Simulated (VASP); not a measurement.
The system is MgO.

```
Mg O
1.0
     3.37266    0.00000    0.00000
    -1.68633    2.92081    0.00000
     0.00000    0.00000    5.08061
Mg O
2 2
Direct
  0.66667 0.33333 0.50216
  0.33333 0.66667 0.00216
  0.66667 0.33333 0.90244
  0.33333 0.66667 0.40244
```

Base run:

```yaml
Program: VASP 6.6.1
Functional: LDA
Potentials_or_basis: VASP PAW LDA potentials, release 64 (Mg_sv, O)
Cutoff: 600 eV
k_mesh: 9 × 9 × 6
Occupations: fermi-dirac, width 0.05 eV
Spin: no spin polarisation
```

Its results: band gap on the k mesh 3.06 eV, direct; pressure -10.0 GPa; largest force 0.081 eV/Å.

Task: The run is repeated on the same cell with these changes: potentials or basis from VASP PAW LDA potentials, release 64 (Mg_sv, O) to VASP PAW LDA potentials, release 64 (Mg, O); cutoff from 600 eV to 520 eV; further incar settings from ALGO = Normal; EDIFF = 1e-06; NBANDS = 24 to ALGO = Normal; EDIFF = 1e-06; NBANDS = 16; valence electrons from 32 to 16. What comes out?

Result: Band gap on the k mesh 3.05 eV, direct; pressure -11.3 GPa; largest force 0.102 eV/Å.

Caveats: the cutoff is under 1.25 times the usual one of these potentials, so pressure, stress and relaxed cells hold a basis-set (Pulay) error (some runs).

A k mesh can miss the band edges.

Refining the calculation:

There is a fault in the input of one of the VASP runs behind these results (MgO, LDA, 9×9×6 mesh, Mg_sv). ENCUT = 600 eV leaves little margin over the default cutoff (ENMAX) of the Mg_sv potential. An incomplete basis shows most in the stress, where it acts as a false pressure (Pulay stress), and so also in a relaxed cell. The usual choice for stresses is about 1.3 times the largest ENMAX.

So the calculation was run again with this line in the INCAR, and nothing else changed:

```
ENCUT = 650
```

|  | first run | second run |
| --- | --- | --- |
| pressure (GPa) | -9.99 | -10.28 |
| gap on the k mesh (eV) | 3.06 | 3.06 |
| largest force on an atom (eV/Å) | 0.081 | 0.082 |

With the change the pressure falls by 0.29 GPa. As far as this setting goes, the second run's values are the better ones. The other settings and the input cell are as before, and weren't tested.

Both runs used VASP 6.6.1, the later one in a build with local bug fixes that don't change this comparison. The second took 33 s on one core of an Intel Xeon Platinum 8259CL, on a shared host.

The runs were started with `mpirun -np 1 vasp_std > vasp.out`.
